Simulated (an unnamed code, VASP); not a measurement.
**Cross-check of GeCl2 between VASP and the unnamed code**

Wanted: the spread between two codes on one cell, functional and k mesh. The cell is taken from a series of runs on this material, whose earlier steps may have relaxed, scaled, displaced or heated it; both programs get it as it stands.

Method: plane waves, with VASP 6.6.1 beside it; LDA, in the unnamed code.

## Step 1: The starting structure

The cell holds 3 atoms: 1 Ge and 2 Cl. Cell: a = 3.790 Å, b = 3.790 Å, c = 29.200 Å, α = 90.0°, β = 90.0°, γ = 120.0°. Vacuum lies along c.

As a file:

```
Ge Cl
1.0
     3.79046    0.00000    0.00000
    -1.89523    3.28263    0.00000
     0.00000    0.00000   29.20000
Ge Cl
1 2
Cartesian
  0.0000 0.0000 10.0000
  0.0000 2.1884 11.4675
  1.8952 1.0942 8.5325
```

## Step 2: VASP: zone-centre phonons, LDA

Second derivatives magnify differences that forces hide, and they need a tight electronic threshold.

Lines of VASP's logs that name or quote its potential files are left out.

The input, INCAR:

```
SYSTEM = GeCl2
PREC = Accurate
ENCUT = 500
EDIFF = 1E-08
NELM = 120
ISMEAR = 0
SIGMA = 0.01
LREAL = .FALSE.
ALGO = Normal
GGA = CA
NBANDS = 20
LORBIT = 11
LWAVE = .FALSE.
LCHARG = .FALSE.
ISIF = 2
LDIPOL = .TRUE.
IDIPOL = 3
DIPOL = 0.5 0.5 0.342
LVHAR = .TRUE.
IBRION = 8
LASPH = .TRUE.
GGA_COMPAT = .FALSE.
EFERMI = MIDGAP
NELMDL = -8
KPAR = 2
```

The input, POSCAR:

```
GeCl2
1.0
    3.7904598790      0.0000000000      0.0000000000
   -1.8952299395      3.2826345472      0.0000000000
    0.0000000000      0.0000000000     29.2000000000
Ge Cl
1 2
Direct
    0.0000000000      0.0000000000      0.3424657534
    0.3333333333      0.6666666667      0.3927215436
    0.6666666667      0.3333333333      0.2922099632
```

The input, KPOINTS:

```
Automatic mesh
0
Gamma
9 9 1
0 0 0
```

PAW data sets: Ge_d and Cl (LDA family, release 64).

Started as:

```bash
> mpirun -np 2 vasp_std
```

Numbers of over 12 decimals in the logs are rounded to 6 here.

The program printed:

```text
[banner, memory and clock lines left out]
running    2 mpi-ranks, on    1 nodes
 distrk:  each k-point on    1 cores,    2 groups
 distr:  one band on    1 cores,    1 groups

 POSCAR found type information on POSCAR GeCl
 POSCAR found :  2 types and       3 ions
 LDA part: xc-table for (Slater(with rela. corr.)+CA(PZ))
 , standard interpolation
 POSCAR, INCAR and KPOINTS ok, starting setup
 FFT: planning ... GRIDC
 FFT: planning ... GRID_SOFT
 FFT: planning ... GRID
 WAVECAR not read
 entering main loop
       N       E                     dE             d eps       ncg     rms          rms(c)
DAV:   1     0.220691000222E+03    0.22069E+03   -0.11527E+04   552   0.120E+03
DAV:   2     0.253434885853E+02   -0.19535E+03   -0.18889E+03   656   0.242E+02
DAV:   3    -0.105273432668E+02   -0.35871E+02   -0.35684E+02   604   0.118E+02
DAV:   4    -0.120976866537E+02   -0.15703E+01   -0.15600E+01   616   0.329E+01
DAV:   5    -0.121525889240E+02   -0.54902E-01   -0.54897E-01   696   0.619E+00
DAV:   6    -0.121532752778E+02   -0.68635E-03   -0.68634E-03   728   0.597E-01
DAV:   7    -0.121533025912E+02   -0.27313E-04   -0.27313E-04   724   0.102E-01
DAV:   8    -0.121533041809E+02   -0.15897E-05   -0.15896E-05   740   0.210E-02    0.625E+00
DAV:   9    -0.118530467001E+02    0.30026E+00   -0.89058E-01   672   0.609E+00    0.389E+00
DAV:  10    -0.118449999676E+02    0.80467E-02   -0.18270E-01   588   0.220E+00    0.994E-01
DAV:  11    -0.118414553465E+02    0.35446E-02   -0.32425E-02   632   0.142E+00    0.139E-01
DAV:  12    -0.118413765993E+02    0.78747E-04   -0.18805E-03   564   0.314E-01    0.757E-02
DAV:  13    -0.118414397748E+02   -0.63175E-04   -0.17294E-04   684   0.780E-02    0.333E-02
DAV:  14    -0.118415191158E+02   -0.79341E-04   -0.11378E-05   564   0.228E-02    0.109E-02
[...]
DAV:  21    -0.118417022965E+02   -0.80205E-06   -0.35348E-08   500   0.784E-04    0.314E-04
DAV:  22    -0.118417026781E+02   -0.38168E-06   -0.21238E-08   488   0.571E-04    0.188E-04
DAV:  23    -0.118417027455E+02   -0.67338E-07   -0.46477E-09   532   0.366E-04    0.127E-04
DAV:  24    -0.118417028061E+02   -0.60614E-07   -0.18344E-10   400   0.162E-04    0.555E-05
DAV:  25    -0.118417028594E+02   -0.53310E-07   -0.57150E-10   468   0.152E-04    0.868E-05
DAV:  26    -0.118417028891E+02   -0.29704E-07    0.49126E-10   364   0.693E-05    0.147E-05
DAV:  27    -0.118417029121E+02   -0.22956E-07    0.43482E-10   364   0.834E-05    0.459E-05
DAV:  28    -0.118417029206E+02   -0.84906E-08    0.51524E-10   336   0.590E-05
   1 F= -.11841703E+02 E0= -.11841703E+02  d E =0.000000E+00
 Linear response reoptimize wavefunctions to high precision
DAV:   1    -0.118417029244E+02   -0.37967E-08    0.53272E-10   404   0.362E-05
DAV:   2    -0.118417029242E+02    0.10550E-09    0.54608E-10   340   0.189E-05
DAV:   3    -0.118417029243E+02   -0.61846E-10    0.55128E-10   344   0.131E-05
 Linear response DOF=           4
 Linear response progress:
  Degree of freedom:   1/  4
       N       E                     dE             d eps       ncg     rms          rms(c)
RMM:   1    -0.189466619803E+00   -0.18947E+00    0.34359E+00  1152   0.357E+01
RMM:   2    -0.194385785229E+00   -0.49192E-02   -0.10288E-02  1901   0.723E-01    0.894E-02
RMM:   3    -0.194222999625E+00    0.16279E-03   -0.84469E-04  1973   0.238E-01    0.493E-02
RMM:   4    -0.193954033697E+00    0.26897E-03   -0.17252E-04  2083   0.115E-01    0.104E-02
RMM:   5    -0.193959821108E+00   -0.57874E-05   -0.25653E-05  2213   0.426E-02    0.320E-03
RMM:   6    -0.193972494740E+00   -0.12674E-04   -0.45479E-06  2182   0.172E-02    0.600E-04
RMM:   7    -0.193975539822E+00   -0.30451E-05   -0.10568E-06  2266   0.797E-03    0.395E-04
RMM:   8    -0.193976619082E+00   -0.10793E-05   -0.20367E-08  2218   0.390E-03    0.125E-04
RMM:   9    -0.193977145189E+00   -0.52611E-06    0.11546E-06  2258   0.206E-03    0.891E-05
RMM:  10    -0.193977575986E+00   -0.43080E-06    0.72641E-07  2307   0.109E-03    0.602E-05
RMM:  11    -0.193977926359E+00   -0.35037E-06    0.54836E-07  2322   0.624E-04    0.324E-05
RMM:  12    -0.193978173431E+00   -0.24707E-06    0.35807E-07  2288   0.366E-04    0.478E-06
RMM:  13    -0.193978161350E+00    0.12082E-07    0.23542E-07  2388   0.234E-04    0.146E-05
RMM:  14    -0.193978202369E+00   -0.41019E-07    0.84378E-08  2274   0.156E-04    0.132E-05
RMM:  15    -0.193978191123E+00    0.11246E-07   -0.45127E-08  2152   0.106E-04    0.189E-05
RMM:  16    -0.193978299929E+00   -0.10881E-06   -0.69073E-08  2172   0.832E-05    0.360E-06
RMM:  17    -0.193978308670E+00   -0.87409E-08   -0.56432E-08  2333   0.559E-05    0.319E-06
 first order change of Fermi-energy  -0.23655E-06
 force on displaced ion       1 direction 1 :  -0.599   0.000   0.000
 Linear response progress:
  Degree of freedom:   2/  4
       N       E                     dE             d eps       ncg     rms          rms(c)
RMM:   1    -0.220122982322E+00   -0.22012E+00    0.40937E+00   594   0.385E+01
RMM:   2    -0.225982198719E+00   -0.58592E-02   -0.35266E-02  1006   0.114E+00    0.414E-01
RMM:   3    -0.206737730788E+00    0.19244E-01   -0.17497E-02   993   0.639E-01    0.315E-01
RMM:   4    -0.205545204111E+00    0.11925E-02   -0.25976E-03  1016   0.233E-01    0.170E-01
RMM:   5    -0.204973185449E+00    0.57202E-03   -0.19798E-03  1028   0.164E-01    0.585E-02
RMM:   6    -0.205078612325E+00   -0.10543E-03   -0.31222E-04  1090   0.667E-02    0.271E-02
RMM:   7    -0.205197899071E+00   -0.11929E-03   -0.82264E-05  1024   0.363E-02    0.636E-03
RMM:   8    -0.205225136415E+00   -0.27237E-04   -0.25502E-05  1039   0.163E-02    0.414E-03
RMM:   9    -0.205283435353E+00   -0.58299E-04   -0.16932E-05  1018   0.124E-02    0.307E-03
RMM:  10    -0.205309776228E+00   -0.26341E-04   -0.44048E-06  1061   0.797E-03    0.127E-03
RMM:  11    -0.205315537922E+00   -0.57617E-05   -0.22153E-06  1059   0.383E-03    0.652E-04
RMM:  12    -0.205313756190E+00    0.17817E-05   -0.22353E-06  1015   0.287E-03    0.342E-04
RMM:  13    -0.205311343030E+00    0.24132E-05   -0.16485E-07  1096   0.127E-03    0.142E-04
RMM:  14    -0.205309578928E+00    0.17641E-05    0.18963E-07  1066   0.798E-04    0.103E-04
RMM:  15    -0.205306438529E+00    0.31404E-05    0.25808E-07  1045   0.519E-04    0.593E-05
RMM:  16    -0.205305298603E+00    0.11399E-05    0.38305E-07  1089   0.246E-04    0.459E-05
RMM:  17    -0.205304096186E+00    0.12024E-05   -0.93354E-09  1029   0.181E-04    0.305E-05
RMM:  18    -0.205303870957E+00    0.22523E-06    0.86886E-08  1059   0.836E-05    0.137E-05
RMM:  19    -0.205303686284E+00    0.18467E-06    0.19089E-08  1018   0.613E-05    0.647E-06
RMM:  20    -0.205303616198E+00    0.70086E-07   -0.23682E-09  1035   0.391E-05    0.202E-06
RMM:  21    -0.205303607799E+00    0.83992E-08   -0.62482E-09  1063   0.213E-05    0.164E-06
 first order change of Fermi-energy   0.36542E+00
 force on displaced ion       1 direction 3 :   0.000   0.000   6.104
 Linear response progress:
  Degree of freedom:   3/  4
       N       E                     dE             d eps       ncg     rms          rms(c)
RMM:   1    -0.183165063628E+00   -0.18317E+00    0.18521E-02  3780   0.224E+00
RMM:   2    -0.182388632817E+00    0.77643E-03   -0.99017E-03  3054   0.566E-01    0.874E-02
RMM:   3    -0.182793041289E+00   -0.40441E-03   -0.39131E-04  3143   0.128E-01    0.367E-02
RMM:   4    -0.183042854225E+00   -0.24981E-03   -0.33872E-05  3284   0.346E-02    0.104E-02
RMM:   5    -0.183119526670E+00   -0.76672E-04   -0.50589E-06  3409   0.117E-02    0.401E-03
RMM:   6    -0.183093053412E+00    0.26473E-04   -0.66575E-07  3353   0.455E-03    0.115E-03
RMM:   7    -0.183104130837E+00   -0.11077E-04   -0.18803E-07  3306   0.154E-03    0.712E-04
RMM:   8    -0.183105732606E+00   -0.16018E-05   -0.20517E-07  3554   0.496E-04    0.107E-04
RMM:   9    -0.183105055807E+00    0.67680E-06    0.38076E-07  3472   0.134E-04    0.407E-05
RMM:  10    -0.183104514529E+00    0.54128E-06   -0.23486E-07  3427   0.803E-05    0.135E-05
RMM:  11    -0.183104493624E+00    0.20905E-07   -0.38982E-07  3682   0.366E-05    0.769E-06
RMM:  12    -0.183104569675E+00   -0.76051E-07   -0.12554E-07  3417   0.252E-05    0.200E-06
RMM:  13    -0.183104583941E+00   -0.14265E-07    0.21729E-08  3042   0.197E-05    0.631E-07
RMM:  14    -0.183104577261E+00    0.66798E-08    0.76550E-09  2435   0.183E-05    0.329E-07
 first order change of Fermi-energy   0.32146E-04
 force on displaced ion       2 direction 1 :  -1.959  -0.000   0.001
 Linear response progress:
  Degree of freedom:   4/  4
       N       E                     dE             d eps       ncg     rms          rms(c)
RMM:   1    -0.256633132652E+00   -0.25663E+00   -0.19182E-01  1144   0.239E+00
RMM:   2    -0.221029041783E+00    0.35604E-01   -0.20006E-02   955   0.758E-01    0.226E-01
RMM:   3    -0.219805876979E+00    0.12232E-02   -0.29915E-03   918   0.260E-01    0.871E-02
RMM:   4    -0.219771674318E+00    0.34203E-04   -0.34883E-04   987   0.917E-02    0.411E-02
RMM:   5    -0.219934251379E+00   -0.16258E-03   -0.69669E-05   976   0.343E-02    0.182E-02
RMM:   6    -0.220097757389E+00   -0.16351E-03   -0.10682E-05   967   0.170E-02    0.715E-03
RMM:   7    -0.220191435866E+00   -0.93678E-04   -0.26949E-06   994   0.737E-03    0.253E-03
RMM:   8    -0.220253476016E+00   -0.62040E-04   -0.17276E-06   967   0.437E-03    0.115E-03
RMM:   9    -0.220293343553E+00   -0.39868E-04   -0.95128E-07   987   0.301E-03    0.639E-04
RMM:  10    -0.220327523876E+00   -0.34180E-04   -0.51140E-07  1026   0.272E-03    0.323E-04
RMM:  11    -0.220330119684E+00   -0.25958E-05    0.35842E-06  1025   0.110E-03    0.231E-04
RMM:  12    -0.220332238482E+00   -0.21188E-05    0.38245E-06  1033   0.101E-03    0.903E-05
RMM:  13    -0.220330570761E+00    0.16677E-05    0.86278E-07  1049   0.457E-04    0.654E-05
RMM:  14    -0.220328634864E+00    0.19359E-05    0.14888E-06  1037   0.297E-04    0.330E-05
[...]
RMM:  18    -0.220325223806E+00    0.94581E-07    0.20021E-07  1026   0.596E-05    0.229E-06
RMM:  19    -0.220325157281E+00    0.66524E-07   -0.39075E-08  1004   0.529E-05    0.182E-06
RMM:  20    -0.220325196029E+00   -0.38748E-07    0.19963E-08  1019   0.379E-05    0.887E-07
RMM:  21    -0.220325277560E+00   -0.81531E-07    0.31545E-08   960   0.350E-05    0.821E-07
RMM:  22    -0.220325322347E+00   -0.44787E-07   -0.71057E-08   946   0.330E-05    0.599E-07
RMM:  23    -0.220325369135E+00   -0.46788E-07   -0.68798E-08   897   0.323E-05    0.500E-07
RMM:  24    -0.220325392699E+00   -0.23564E-07   -0.31428E-08   828   0.315E-05    0.367E-07
RMM:  25    -0.220325401641E+00   -0.89423E-08   -0.36366E-08   749   0.311E-05    0.286E-07
 first order change of Fermi-energy  -0.69626E+00
 force on displaced ion       2 direction 3 :  -0.000  -0.000  -8.957
 Linear response finished
```

OUTCAR, selected parts (step 2):

```text
ion  position               nearest neighbor table
   1  0.000  0.000  0.342-   2 2.63   3 2.63   2 2.63   3 2.63   3 2.63   2 2.63
   2  0.333  0.667  0.393-   1 2.63   1 2.63   1 2.63
   3  0.667  0.333  0.292-   1 2.63   1 2.63   1 2.63

  LATTYP: Found a hexagonal cell.
 ALAT       =     3.7904598790
 C/A-ratio  =     7.7035507385

 Subroutine GETGRP returns: Found 12 space group operations
 (whereof  6 operations were pure point group operations)

The static configuration has the point symmetry C_3v.
 The point group associated with its full space group is D_3d.

 Found     12 irreducible k-points:

   k-points           NKPTS =     12   k-points in BZ     NKDIM =     12   number of bands    NBANDS=     20

   dimension x,y,z NGX =    28 NGY =   28 NGZ =  216
   dimension x,y,z NGXF=    56 NGYF=   56 NGZF=  432

   ENCUT  =  500.0 eV  36.75 Ry    6.06 a.u.   6.91  6.91 53.24*2*pi/ulx,y,z

   NELECT =      28.0000    total number of electrons

 k-points in reciprocal lattice and weights: Automatic mesh
   0.00000000  0.00000000  0.00000000       0.012
   0.11111111  0.00000000  0.00000000       0.074
   0.22222222  0.00000000  0.00000000       0.074
   0.33333333  0.00000000  0.00000000       0.074
   0.44444444  0.00000000  0.00000000       0.074
   0.11111111  0.11111111  0.00000000       0.074
   0.22222222  0.11111111  0.00000000       0.148
   0.33333333  0.11111111  0.00000000       0.148
   0.44444444  0.11111111  0.00000000       0.074
   0.22222222  0.22222222  0.00000000       0.074
   0.33333333  0.22222222  0.00000000       0.148
   0.33333333  0.33333333  0.00000000       0.025

 dipolmoment           0.000000      0.000000     -0.000000 electrons x Angstroem

 average (electrostatic) potential at core
       1 -84.4906       2-103.8461       3-103.8461

  Total       -0.0033022     -0.0033022     -0.0031475     -0.0000000      0.0000000      0.0000000
  in kB       -0.0145619     -0.0145619     -0.0138798     -0.0000000      0.0000000      0.0000000
  external PRESSURE =      -0.0143346 kB  Pullay stress =       0.0000000 kB

  energy-cutoff  :      500.00
  volume of cell :      363.33
      direct lattice vectors                 reciprocal lattice vectors
     3.790459879  0.000000000  0.000000000     0.263820231  0.152316681  0.000000000
    -1.895229940  3.282634547  0.000000000     0.000000000  0.304633363  0.000000000
     0.000000000  0.000000000 29.200000000     0.000000000  0.000000000  0.034246575

 POSITION                                       TOTAL-FORCE (eV/Angst)
 -----------------------------------------------------------------------------------
      0.00000      0.00000     10.00000        -0.000000      0.000000     -0.000000
     -0.00000      2.18842     11.46747         0.000000      0.000000      0.012996
      1.89523      1.09421      8.53253        -0.000000      0.000000     -0.012996
 -----------------------------------------------------------------------------------
    total drift:                                0.000000      0.000000      0.000083

 Eigenvectors and eigenvalues of the dynamical matrix
 ----------------------------------------------------

   1 f  =    9.776583 THz    61.428080 2PiTHz  326.111690 cm-1    40.432678 meV
             X         Y         Z           dx          dy          dz
      0.000000  0.000000 10.000000     0.000000    0.000000   -0.268534
     -0.000000  2.188423 11.467469     0.000000    0.000000    0.681135
      1.895230  1.094212  8.532531     0.000000   -0.000000    0.681135

   2 f  =    6.077689 THz    38.187244 2PiTHz  202.729873 cm-1    25.135290 meV
             X         Y         Z           dx          dy          dz
      0.000000  0.000000 10.000000     0.000000    0.000000   -0.000000
     -0.000000  2.188423 11.467469     0.000000    0.000000    0.707107
      1.895230  1.094212  8.532531     0.000000   -0.000000   -0.707107

   3 f  =    4.950448 THz    31.104581 2PiTHz  165.129164 cm-1    20.473398 meV
             X         Y         Z           dx          dy          dz
      0.000000  0.000000 10.000000    -0.000000    0.000000    0.000000
     -0.000000  2.188423 11.467469    -0.707107    0.000001    0.000000
      1.895230  1.094212  8.532531     0.707107   -0.000001    0.000000

   4 f  =    4.950448 THz    31.104581 2PiTHz  165.129164 cm-1    20.473398 meV
             X         Y         Z           dx          dy          dz
      0.000000  0.000000 10.000000    -0.000000    0.000000    0.000000
     -0.000000  2.188423 11.467469    -0.000001   -0.707107   -0.000000
      1.895230  1.094212  8.532531     0.000001    0.707107   -0.000000

   5 f  =    2.129336 THz    13.379016 2PiTHz   71.027020 cm-1     8.806224 meV
             X         Y         Z           dx          dy          dz
      0.000000  0.000000 10.000000    -0.667849   -0.000009    0.000000
     -0.000000  2.188423 11.467469     0.526298    0.000007   -0.000000
      1.895230  1.094212  8.532531     0.526298    0.000007    0.000000

   6 f  =    2.129336 THz    13.379016 2PiTHz   71.027020 cm-1     8.806224 meV
             X         Y         Z           dx          dy          dz
      0.000000  0.000000 10.000000     0.000009   -0.667849    0.000000
     -0.000000  2.188423 11.467469    -0.000007    0.526298   -0.000000
      1.895230  1.094212  8.532531    -0.000007    0.526298    0.000000

   7 f/i=    0.102600 THz     0.644656 2PiTHz    3.422375 cm-1     0.424320 meV
             X         Y         Z           dx          dy          dz
      0.000000  0.000000 10.000000     0.012048    0.744200    0.000000
     -0.000000  2.188423 11.467469     0.007644    0.472178   -0.000000
      1.895230  1.094212  8.532531     0.007644    0.472178    0.000000

   8 f/i=    0.102600 THz     0.644656 2PiTHz    3.422375 cm-1     0.424320 meV
             X         Y         Z           dx          dy          dz
      0.000000  0.000000 10.000000     0.744200   -0.012048    0.000000
     -0.000000  2.188423 11.467469     0.472178   -0.007644   -0.000000
      1.895230  1.094212  8.532531     0.472178   -0.007644    0.000000

   9 f/i=    5.437734 THz    34.166292 2PiTHz  181.383293 cm-1    22.488652 meV
             X         Y         Z           dx          dy          dz
      0.000000  0.000000 10.000000     0.000000    0.000000   -0.963270
     -0.000000  2.188423 11.467469     0.000000    0.000000   -0.189882
      1.895230  1.094212  8.532531     0.000000    0.000000   -0.189882

 ELASTIC MODULI CONTR FROM IONIC RELAXATION (kBar)
 Direction    XX          YY          ZZ          XY          YZ          ZX
 --------------------------------------------------------------------------------
 XX        -205.9453   -170.7930   -222.3653      0.0000     35.5469     -0.0000
 YY        -170.7930   -205.9453   -222.3653      0.0000    -35.5469     -0.0000
 ZZ        -222.3653   -222.3653   -262.4968      0.0000      0.0000     -0.0000
 XY           0.0000      0.0000      0.0000    -17.5762      0.0000     32.3521
 YZ          35.5469    -35.5469      0.0000      0.0000    -71.8916     -0.0000
 ZX          -0.0000     -0.0000     -0.0000     32.3521     -0.0000    -59.5499
 --------------------------------------------------------------------------------

 vacuum level on the upper side and lower side of the slab         1.730         1.730
```

The gap is read on the k-mesh alone, so it is an upper bound where the band edges lie off the mesh. Energies printed during the response cycles are not total energies of the cell.

## Correction: the dipole correction in a response run

The input of VASP's phonon run in step 2 combines linear response (IBRION = 8) with the dipole correction (LDIPOL). VASP doesn't warn of that, but in this version the combination can spoil the modes that move atoms along the normal. The modes show it: a free slab can be moved in any direction at no cost, so three of them must be zero, yet only two lie within 10 cm⁻¹ of zero.

The rerun leaves the dipole correction out. Changes to INCAR:

```diff
-LDIPOL = .TRUE.
-IDIPOL = 3
-DIPOL = 0.5 0.5 0.342
-LVHAR = .TRUE.
```

Before and after:

| run | LDIPOL |
| --- | --- |
| first run | on |
| rerun | off |
| finite displacements | on |

The modes in cm⁻¹, with imaginary ones negative and each column sorted, so that a row need not be the same vibration throughout:

| no. | first run | rerun | finite displacements |
| --- | --- | --- | --- |
| 1 | -181.4 | -3.5 | -0.8 |
| 2 | -3.4 | -3.5 | -0.8 |
| 3 | -3.4 | -0.7 | -0.3 |
| 4 | 71.0 | 71.0 | 73.3 |
| 5 | 71.0 | 71.0 | 73.3 |
| 6 | 165.1 | 165.1 | 165.3 |
| 7 | 165.1 | 165.1 | 165.3 |
| 8 | 202.7 | 202.1 | 202.1 |
| 9 | 326.1 | 266.8 | 268.8 |

Finite displacements (IBRION = 6) are an independent check, and do work with the dipole correction. Row by row, the rerun and that check differ by at most 2.8 cm⁻¹. Differences are taken before rounding. The first run was on 2 MPI ranks of AMD EPYC 9R45 (Zen 5), shared host. The new runs used another build of VASP 6.6.1, on 2 MPI ranks of AMD EPYC (Zen 3) in a virtual machine, shared host.

Row by row, the first run and the rerun differ most at no. 1 (-181.4 against -3.5 cm⁻¹) and no. 9 (326.1 against 266.8 cm⁻¹). These values supersede the first ones. Other numbers and conclusions above still rest on the first settings, and may be off too.

[end of part 1 of 2]

[Lines on the potential files, build, host, timing and source positions are cut from VASP's logs without a mark.]

[Logs are printed without paths, hosts, clocks, repeated set-up lines and the standing remarks that a program may print on its own settings, such as how far it seeks lower states.]

[Hosts, paths, dates, database ids (printed as entryN), source tags and the programs' standing remarks are cut or masked in the printed files.]

[VASP runs that did not converge can be left out without a line of their own.]
